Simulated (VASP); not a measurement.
Wanted: the native input for a VASP 6.6.1 run.

```yaml
Task: single point
Functional: LDA
Potentials_or_basis: VASP PAW LDA potentials, release 64 (Mg_sv, O)
Cutoff: 600 eV
k_mesh: 9 × 9 × 8
Occupations: gaussian, width 0.05 eV
Spin: no spin polarisation
Dipole_correction: no
Further_INCAR_settings: ALGO = Normal; EDIFF = 1e-06; NBANDS = 15
```

The structure of MgO lies in POSCAR:

```
MgO
1.0
    2.8939505899      0.0000000000      0.0000000000
   -1.4469752949      2.5062347281      0.0000000000
    0.0000000000      0.0000000000      2.7600704000
Mg O
1 1
Direct
    0.0000000000      0.0000000000      0.0000000000
    0.3333333333      0.6666666667      0.5000000000
```

This cell differs from its parent crystal: strain -0.015 along x and y, +0.030 along z.

The input as run:

INCAR

```
SYSTEM = MgO
PREC     = Accurate       ! precision mode
ENCUT    = 600            ! plane-wave cutoff, eV
EDIFF    = 1E-6           ! SCF threshold, eV
ISMEAR   = 0              ! smearing method
SIGMA    = 0.05           ! smearing width, eV
LREAL    = .False.        ! projectors in reciprocal space
LASPH    = .True.         ! aspherical terms in the spheres
NELM     = 120            ! most SCF steps
ALGO     = Normal         ! electronic algorithm
ISIF     = 2              ! what is computed and relaxed
LWAVE    = .False.        ! write WAVECAR
LCHARG   = .False.        ! write CHGCAR
GGA      = CA             ! functional
NBANDS   = 15             ! bands
GGA_COMPAT= .False.
```

KPOINTS

```
Automatic mesh
0
Gamma
  9 9 8
  0 0 0
```

Potentials or basis: VASP PAW LDA potentials, release 64 (Mg_sv, O).

The run is started by

```console
$ cat potpaw_LDA.64/Mg_sv/POTCAR potpaw_LDA.64/O/POTCAR > POTCAR
$ mpirun -np 1 vasp_std > vasp.out
```

Results of the run:

```yaml
Pressure: -10.0 GPa
Band_gap_on_the_k_mesh: 2.77 eV, indirect (least direct gap 3.20 eV)
```

Caveat: the cell differs from its parent crystal (strain -0.015 along x and y, +0.030 along z); the cutoff is under 1.25 times the usual one of these potentials, so pressure, stress and relaxed cells hold a basis-set (Pulay) error.

Wall time 8.4 s on 1 thread of Intel(R) Xeon(R) Platinum 8488C (Sapphire Rapids) (shared host), peak memory 0.13 GiB.

A second look at the settings:

There is a fault in the input of the VASP run above. ENCUT = 600 eV leaves little margin over the default cutoff (ENMAX) of the Mg_sv potential. An incomplete basis shows most in the stress, where it acts as a false pressure (Pulay stress), and so also in a relaxed cell. The usual choice for stresses is about 1.3 times the largest ENMAX.

The run was repeated with this line in the INCAR, all else as before:

```
ENCUT = 650
```

|  | first run | second run |
| --- | --- | --- |
| pressure (GPa) | -10.01 | -10.33 |
| gap on the k mesh (eV) | 2.77 | 2.77 |

With the change the pressure falls by 0.32 GPa. As far as this setting goes, the second run's values are the better ones. The other settings and the input cell are as before, and weren't tested.

Both runs used VASP 6.6.1, the later one in a build with local bug fixes that don't change this comparison. The second took 5.8 s on one core of an Intel Xeon 6975P-C, on a shared host.
